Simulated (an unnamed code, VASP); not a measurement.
# NbW (W-Nb-Nb-W stack, (111) layers): VASP beside the unnamed code, part 2 of 2

One calculation is typed for both programs; each brings its own data sets. How far apart do they land? The cell is taken from a series of runs on this material, whose earlier steps may have relaxed, scaled, displaced or heated it; both programs get it as it stands.

VASP 6.6.1 and the unnamed code.

So far: The starting structure; VASP: zone-centre phonons, PBEsol.

## (3) the unnamed code: zone-centre phonons, PBEsol

Level of this step: the unnamed code beside VASP: Kohn-Sham DFT, plane waves, PBEsol (unnamed code).

The unnamed code runs on its PAW soft_1 files.

The same cell, functional, mesh and smearing now go to the unnamed code, which takes its cutoff from its data sets.

Input file input.yaml:

```yaml
crystal:
  lattice:
    - [2.7369230452, -2.6874e-06, 0.0]
    - [-1.3684591953, 2.3702462291, 0.0]
    - [0.0, 0.0, 39.2907342816]
  atoms:
    - { symbol: W, position: [0.0, 0.0, 0.1337712847] }
    - { symbol: Nb, position: [0.3333333333, 0.6666666667, 0.1976150362] }
    - { symbol: Nb, position: [0.6666666667, 0.3333333333, 0.2656346417] }
    - { symbol: W, position: [0.0, 0.0, 0.3294783932] }
  periodic: [true, true, false]
kpoints:
  mp_grid: { grid: [6, 6, 1] }
hamiltonian:
  xc: pbesol
  pseudopotentials: { kind: paw, paw: { folder: soft_1 }, xc_functional: pbe }
scf:
  occupations: { method: methfessel_paxton, width: 0.2 }
output:
  eigenvalues: true
phonons:
  method: dfpt
  qmesh: [2, 2, 1]
  temperatures: { t_max: 1000, t_step: 50 }
  qpath:
    path:
      - [0.0, 0.0, 0.0]
      - [0.5, 0.0, 0.0]
      - [0.33333333, 0.33333333, 0.0]
      - [0.0, 0.0, 0.0]
    npoints: 10
```

Started as:

```
$ dft run input.yaml --threads 4 --pin off --max-ram 12288MiB --backend cpu --events-out ev --progress --plain --runs-dir out
```

Numbers of over 12 decimals in the logs are rounded to 6 here.

What it wrote:

```text
Warning: crystal.symmetry: narrowed to the stabiliser of the run's FFT grids — unitary ops 12 → 6. A phonons.method: dfpt run fills in the rows of the dynamical matrix that it does not solve by its symmetry operations, which is exact only for operations that map its FFT grids onto themselves: filled in by any other, the frequencies could depend on the order in which like atoms are typed, or, by more than the grids' own error, on where the crystal sits among the grids' points. Excluded: 6 operations. The run can therefore solve more perturbations, solve them on more k-points, or both, and cost more. [rest of the remark cut]
Engine: dft, aarch64-unknown-linux-gnu
Pseudopotentials: kind: paw
Pseudopotential: W, paw, valence charge 14, recommended cutoff 420 eV (normal), soft_1/W.paw
Pseudopotential: Nb, paw, valence charge 13, recommended cutoff 420 eV (normal), soft_1/Nb.paw
Functional definition: PBEsol
  exchange = pbesol_x
  correlation = pbesol_c
Crystal: 4 atoms, lattice volume = 254.886 Å³
Basis set: ecut = 420 eV, 4997 PW (Γ), exchange–correlation on 40×40×540 points (8 copies of the dense FFT grid, shifted against one another)
Bands: 33, of which v1, the nominal top of the filled ones, is band 27 counted from 1 (26 counted from 0)
Symmetry: 12 space group operations
k-points: 7 of 36 (irreducible under 6 space group operations, time reversal used)
Non-local potential: W, projectors of the file, l = 0: 3, l = 1: 2, l = 2: 2, l = 3: 1
Non-local potential: Nb, projectors of the file, l = 0: 3, l = 1: 2, l = 2: 2, l = 3: 1
PAW form: soft (Blöchl's): semilocal exchange-correlation on the pseudo side does not see the compensation charge
PAW frozen core: W, regenerated for the run's functional, and the local potential with it (the file was generated under x = pbe(κ = 0.804, μ = 0.219515), c = pbe(β = 0.066725))
PAW frozen core: Nb, regenerated for the run's functional, and the local potential with it (the file was generated under x = pbe(κ = 0.804, μ = 0.219515), c = pbe(β = 0.066725))
PAW one-centre angular grid: W, 590 points (default); XC on 64 Gauss nodes
PAW one-centre angular grid: Nb, 590 points (default); XC on 64 Gauss nodes
Initial density: superposition of atomic densities (neutral atoms: chi_scale 0, normalization atom)
Initial wavefunctions: pseudopotential atomic-orbital guess
Functional: x = pbesol(κ = 0.804, μ = 0.123457), c = pbesol(β = 0.046)
SCF iter   1: F=—  HF=-29503.901118 eV  |F-HF|=—  |Δ(HF+E_count)|=         —  Δρ=3.96e-2  dr2=7.30e0  ethr=3.10e-3  ⟨swp⟩=14.1  Hψ=3887  notcnv=0
automatic band count: the SCF goes on with 39 bands, as 33 were too few: they end inside the smearing window of the response
preconditioner: auto → LDOS  [insulator: Δε(μ)=0.136 eV  Ē_g=5.900 eV  σ=0.200 eV  W_gap=0.53  n_scr=26 (ndim 8)  ℏωp=10.9 eV  f_vac=0.685  D(μ)=5.60/eV (n_scr^D=24)  ε∞_Penn≈4.4  β→1.0]
SCF iter   2: F=—  HF=-29502.147479 eV  |F-HF|=—  |Δ(HF+E_count)|=    1.75e0  S|Δr|=    0.00e0  Δρ=2.19e-2  dr2=2.26e0  ethr=3.10e-3  ⟨swp⟩=4.1  Hψ=751  notcnv=0  defer=25
SCF iter   3: F=—  HF=-29501.817787 eV  |F-HF|=—  |Δ(HF+E_count)|=   3.30e-1  S|Δr|=    0.00e0  Δρ=6.04e-3  dr2=1.37e-1  ethr=3.10e-3  ⟨swp⟩=3.9  Hψ=678  notcnv=0  defer=27
SCF iter   4: F=—  HF=-29501.804826 eV  |F-HF|=—  |Δ(HF+E_count)|=   1.30e-2  S|Δr|=    0.00e0  Δρ=1.89e-3  dr2=1.28e-2  ethr=2.54e-4  ⟨swp⟩=4.1  Hψ=628  notcnv=0  defer=27
SCF iter   5: F=—  HF=-29501.804592 eV  |F-HF|=—  |Δ(HF+E_count)|=   2.34e-4  S|Δr|=    0.00e0  Δρ=7.60e-4  dr2=1.19e-3  ethr=2.36e-5  ⟨swp⟩=3.4  Hψ=511  notcnv=0  defer=27
SCF iter   6: F=—  HF=-29501.805133 eV  |F-HF|=—  |Δ(HF+E_count)|=   5.41e-4  S|Δr|=    0.00e0  Δρ=3.19e-4  dr2=4.58e-4  ethr=2.20e-6  ⟨swp⟩=3.3  Hψ=497  notcnv=0  defer=27
SCF iter   7: F=—  HF=-29501.805169 eV  |F-HF|=—  |Δ(HF+E_count)|=   3.58e-5  S|Δr|=    0.00e0  Δρ=9.10e-5  dr2=7.73e-5  ethr=8.48e-7  ⟨swp⟩=2.7  Hψ=434  notcnv=0  defer=27
SCF iter   8: F=—  HF=-29501.805187 eV  |F-HF|=—  |Δ(HF+E_count)|=   1.86e-5  S|Δr|=    0.00e0  Δρ=2.43e-5  dr2=3.03e-6  ethr=1.43e-7  ⟨swp⟩=2.3  Hψ=375  notcnv=0  defer=27
SCF iter   9: F=—  HF=-29501.805271 eV  |F-HF|=—  |Δ(HF+E_count)|=   8.38e-5  S|Δr|=    0.00e0  Δρ=9.86e-6  dr2=4.86e-7  ethr=5.61e-9  ⟨swp⟩=3.6  Hψ=608  notcnv=0  defer=27
SCF iter  10: F=—  HF=-29501.805271 eV  |F-HF|=—  |Δ(HF+E_count)|=   2.28e-7  S|Δr|=    0.00e0  Δρ=2.94e-6  dr2=2.62e-8  ethr=8.99e-10  ⟨swp⟩=3.7  Hψ=536  notcnv=0  defer=27
SCF iter  11: F=—  HF=-29501.805271 eV  |F-HF|=—  |Δ(HF+E_count)|=   3.41e-8  S|Δr|=    0.00e0  Δρ=1.17e-6  dr2=8.63e-9  ethr=4.84e-11  ⟨swp⟩=4.1  Hψ=607  notcnv=0  defer=27
SCF iter  12: F=—  HF=-29501.805271 eV  |F-HF|=—  |Δ(HF+E_count)|=   6.23e-9  S|Δr|=    0.00e0  Δρ=4.10e-7  dr2=4.63e-10  ethr=1.60e-11  ⟨swp⟩=3.1  Hψ=479  notcnv=0  defer=27
SCF iter  13: F=—  HF=-29501.805271 eV  |F-HF|=—  |Δ(HF+E_count)|=   2.39e-9  S|Δr|=    0.00e0  Δρ=1.03e-7  dr2=5.45e-11  ethr=1.00e-12  ⟨swp⟩=4.9  Hψ=632  notcnv=0  defer=27
SCF iter  14: F=-29501.805271 eV  HF=-29501.805271 eV  |F-HF|=6.11e-10  |Δ(HF+E_count)|=  9.75e-10  S|Δr|=    0.00e0  Δρ=3.81e-8  dr2=4.32e-12  ethr=1.00e-12  ⟨swp⟩=24.3  Hψ=2462  notcnv=0
SCF 1 converged in 14 iterations: F = -29501.805271 eV  dr2 = 4.32e-12
  greatest PAW one-centre occupation: 0.999 electrons in one spin orbital (limit 2), on the W atom at site 3 (counted from 0), in its partial waves of l = 0
phonons: the bands overlap, so this run is a metal and interpolates without the dipole-dipole term. If the crystal is really an insulator or semiconductor, its LO-TO splitting is missing
NSCF: frozen V_eff on 7 k-points
WARN: eigensolver did not converge (k=1): 1 band(s) unlocked after 2 eigensolves, warm-restarted (20 sweeps on the last) at ethr=2.02e-12 eV (storage-precision floor; scheduled 1.00e-12 eV) (lowest unlocked band 38, counted from 0; max residual 1.14e-3 eV among the unlocked bands, 1.14e-3 eV over every band; other slots of this pass that fall short are told together in one closing line; warning suppressed until the next SCF loop or pass starts)
WARN: eigensolver did not converge in 3 slots of this pass, the one above among them; of largest residual over every band (k=6): 1 band(s) unlocked (lowest unlocked band 38, counted from 0; max residual 2.08e-3 eV among the unlocked bands, 2.08e-3 eV over every band); of lowest unlocked band (k=1): band 38
NSCF: frozen V_eff on 20 k-points
DFPT response loops at q = (0, 0, 0) (fractional): preconditioner auto → none (partly filled bands, converged f_vac=0.689); β = 0.50; Broyden in place of MSR1
NSCF: frozen V_eff on 40 k-points
DFPT response loops at q = (0, -0.5, 0) (fractional): mixed as the last ones told, above
SCF converged after 14 iterations
Stability not checked: this state was not tested for a lower state beside it, because cold or Methfessel-Paxton smearing, or corrected tetrahedra, fill the levels in a way that the test cannot read (fill_not_monotonic; see scf.lower_state_search)
Free energy (F): -29501.805271 eV
Harris-Foulkes:  -29501.805271 eV  (|F-HF|=6.11e-10)
Internal energy: -29501.767872 eV  (E = F + TS)
E sigma→0 (E₀):  -29501.795922 eV
Entropy (-TS):   -0.037399 eV (-9.350 meV/atom)
Fermi energy:    -5.501184 eV
--- Per-component energies (eV) ---
  E_band       = -1681.483238
  E_kinetic    = 1593.134768
  E_local      = -263429.717766  (includes V_loc(G=0)·N_el)
  E_nonlocal   = 150.338896
  E_hartree    = 130716.737425
  E_xc         = -859.478965
  E_vxc        = -860.351205  (∫ρ·V_xc dr)
  E_paw        = -22956.223922  (= ΣΔE_a)
  E_vpaw       = -568.363832  (= ΣTr[D̂ρ^β])
  E_aug_tail   = 0.000384  (compensation charges beyond the density's cutoff)
  E_ewald      = 125282.620173
  E_core_change = 0.821135  (= ΣΔE_core)
  E_smearing   = -0.037399  (= −TS)
  E_closure    = -0.000000  (closes the sum)
  Σ components = -29501.805271   (vs F -29501.805271, Δ=0.00e0)
--- Band table (eV; the first three rows and the last of 7) ---
  k-point 0: bands = [... 23 lower, -5.6688, -5.6688, -5.6477, -5.6477, -5.6269, -5.1414, -5.1312, -5.1312, ... 8 higher]
  k-point 1: bands = [... 23 lower, -6.5965, -6.4939, -6.3546, -6.1453, -5.6427, -5.3673, -4.5870, -4.5704, ... 8 higher]
  k-point 2: bands = [... 23 lower, -6.8035, -6.5117, -5.5927, -5.3850, -4.8398, -4.1518, -3.7256, -3.2845, ... 8 higher]
  k-point 6: bands = [... 23 lower, -6.4755, -6.4755, -6.4139, -6.4139, -6.1669, -6.1669, -4.3593, -4.1349, ... 8 higher]
--- Phonons (Γ-DFPT): 8 representative perturbations + reference (Σ response iterations 53) ---
  ASR residual: 3.685e-5 → 0.000e0 eV/Å²; symmetrization residual: 3.422e-5 eV/Å²
  The last average, over the group as it would stand without the narrowing to the FFT grids, took up to 1.910e-5 eV/Å² of the zone centre's force constants
  ASR residual per site (eV/Å²): 3.43e-5 3.35e-5 2.70e-5 3.68e-5
  Γ frequencies (cm⁻¹): -75.28 -75.28 -61.19 -61.19 -35.26 -35.26 0.00 0.00 0.00 64.51 159.00 216.37
--- Phonons (arbitrary-q DFPT): 2 irreducible q on the 2×2×1 mesh ---
  q = [0.0000, 0.0000, 0.0000] (star 1, of the zone-centre solve; hermiticity 6.06e-6, symmetrization 1.69e-6, taken by the last average 1.89e-6): -75.28 -75.28 -61.19 -61.19 -35.26 -35.26 -0.00 -0.00 0.00 64.51 159.00 216.37
  q = [0.0000, -0.5000, 0.0000] (star 3, 12 solved perturbations in 212 linear systems a pass and spin channel, the states on 20 of 36 k-point pairs; hermiticity 6.69e-6, symmetrization 3.50e-6, taken by the last average 9.75e-7): -147.35 -126.41 -103.74 -92.42 -65.29 98.10 107.46 149.06 163.71 175.73 237.04 253.03
  sum rule: each row above includes the acoustic sum rule's correction from the zone centre's row sums; it moved no ω² by more than (0.31 cm⁻¹)²
  mesh force constants: q→R imaginary residual 1.98e-17; ASR residual 3.685e-5 → 0.000e0 eV/Å²; symmetrization residual 1.066e-14 eV/Å²
  interpolated dispersion: 31 rows × 12 modes
  density of states and harmonic sums: on the 26×26×1 q-mesh, interpolated from the force constants of a 2×2×1 supercell (no non-analytic term)
  largest difference from the sums on the solved wave vectors: F 3.26e-1 eV, S 4.49e-4 and C_V 1.27e-4 eV/K
  zero-point energy: 0.064882 eV/cell   skipped modes (ω ≤ 0): 328, of them read as no rigid motion or as one in doubt: 325 (4.567e0 modes/cell left out, lowest -147.35 cm⁻¹)   left out of the sums: 3.81e-1 of the cell's modes: C_V's classical limit lies that fraction below 3 k_B per atom; for a crystal, a wire or a layer, F and S can be off by more, and a phonons.interpolated_qmesh denser along its periods is the remedy for the sampling
```

Wall time 1.9 min (4 threads of Arm Neoverse V2, shared host); peak memory 1.1 GiB.

In the SCF lines HF is the Harris–Foulkes energy and dr2 the Hartree energy of the density residual, in eV; the loop may stop once dr2 is under the threshold and the program's other checks hold. Hψ counts applications of the Hamiltonian.

## (4) Differences

Known differences besides the potentials themselves: the unnamed code cuts the interaction across the vacuum, VASP repeats the sheet with a dipole correction (LDIPOL); VASP's run holds the zone centre alone; the data sets hold 54 valence electrons in the unnamed code (on its PAW soft_1 files) and 38 in VASP; the cutoff is 420 eV in the unnamed code and 600 eV in VASP; the unnamed code makes its cores anew for this functional, VASP keeps those of its PBE data sets. Total energies have different zeros and are not compared.

Both answers:

```
                               quantity  unnamed  VASP  difference
frequency 12 of the sorted lists (cm⁻¹)   216.4  474.4      -258.1
```

That frequency is where the two lists differ most. Here are all the zone-centre modes by rising frequency (cm⁻¹; imaginary ones negative). Three are rigid translations and should lie at zero:

```
program                                                                           modes
 unnamed    -75.3, -75.3, -61.2, -61.2, -35.3, -35.3, 0.0, 0.0, 0.0, 64.5, 159.0, 216.4
   VASP  -217.6, -74.7, -74.7, -61.8, -61.8, -34.8, -34.8, 0.6, 0.6, 64.2, 214.6, 474.4
```

Not compared: the zone-centre modes one by one (VASP has an acoustic mode far from zero). Where the cell holds vacuum, a pressure given here is an average over it and none of the material.

## (5) What came out

```
difference in frequency 12 of the sorted lists (zone-centre phonons, PBEsol) : -258 cm⁻¹
```

What this shows: The difference in frequency 12 of the sorted lists is -258 cm⁻¹ (zone-centre phonons, PBEsol). The data sets hold unlike numbers of valence electrons (54 in the unnamed code and 38 in VASP), so part of the differences may come from the potentials. What causes the difference of the zone-centre phonons, PBEsol pair stays open here. 1 further pair of this series is not shown here. Such differences can come from data sets, numerical settings and the points named under the comparisons, not from the functional's error against experiment.

## A fault in the set-up: the dipole correction in a response run

The run discussed here is from an earlier part, so its input isn't shown above.

The input of VASP's phonon run of NbW at PBEsol with ENCUT = 600 combines linear response (IBRION = 8) with the dipole correction (LDIPOL). VASP doesn't warn of that, but in this version the combination can spoil the modes that move atoms along the normal. The modes show it: a free slab can be moved in any direction at no cost, so three of them must be zero, yet only two lie within 10 cm⁻¹ of zero.

The rerun leaves the dipole correction out. Changes to INCAR:

```diff
-LDIPOL = .TRUE.
-IDIPOL = 3
-DIPOL = 0.5 0.5 0.232
-LVHAR = .TRUE.
```

VASP rounds the bands to 26 for these ranks. Before and after:

| run | LDIPOL |
| --- | --- |
| first run | on |
| rerun | off |
| finite displacements | on |

The modes in cm⁻¹, with imaginary ones negative and each column sorted, so that a row need not be the same vibration throughout:

| no. | first run | rerun | finite displacements | unnamed code, unchanged |
| --- | --- | --- | --- | --- |
| 1 | -217.6 | -75.4 | -76.2 | -75.3 |
| 2 | -74.7 | -75.4 | -76.2 | -75.3 |
| 3 | -74.7 | -62.2 | -62.0 | -61.2 |
| 4 | -61.8 | -62.2 | -62.0 | -61.2 |
| 5 | -61.8 | -35.1 | -35.3 | -35.3 |
| 6 | -34.8 | -35.1 | -35.3 | -35.3 |
| 7 | -34.8 | -0.5 | 0.0 | 0.0 |
| 8 | 0.6 | 0.2 | 0.0 | 0.0 |
| 9 | 0.6 | 0.2 | 0.0 | 0.0 |
| 10 | 64.2 | 64.4 | 64.2 | 64.5 |
| 11 | 214.6 | 159.7 | 158.2 | 159.0 |
| 12 | 474.4 | 214.8 | 215.6 | 216.4 |

Finite displacements (IBRION = 6) are an independent check, and do work with the dipole correction. Row by row, the rerun and that check differ by at most 1.6 cm⁻¹. The first run was on 2 MPI ranks of AMD EPYC 9R45 (Zen 5), shared host. The new runs used another build of VASP 6.6.1, on 4 MPI ranks of AMD EPYC (Zen 4) in a virtual machine, shared host.

Row by row, the first run and the rerun differ most at no. 1 (-217.6 against -75.4 cm⁻¹), no. 11 (214.6 against 159.7 cm⁻¹) and no. 12 (474.4 against 214.8 cm⁻¹). Row by row, the rerun and the unnamed code differ by at most 1.6 cm⁻¹. The new values replace the first ones. The other numbers above are still those of the first settings.

[Lines on the potential files, build, host, timing and source positions are cut from VASP's logs without a mark.]

[Logs are printed without paths, hosts, clocks, repeated set-up lines and the standing remarks that a program may print on its own settings, such as how far it seeks lower states.]

[Hosts, paths, dates, database ids (printed as entryN), source tags and the programs' standing remarks are cut or masked in the printed files.]

[VASP runs that did not converge can be left out without a line of their own.]
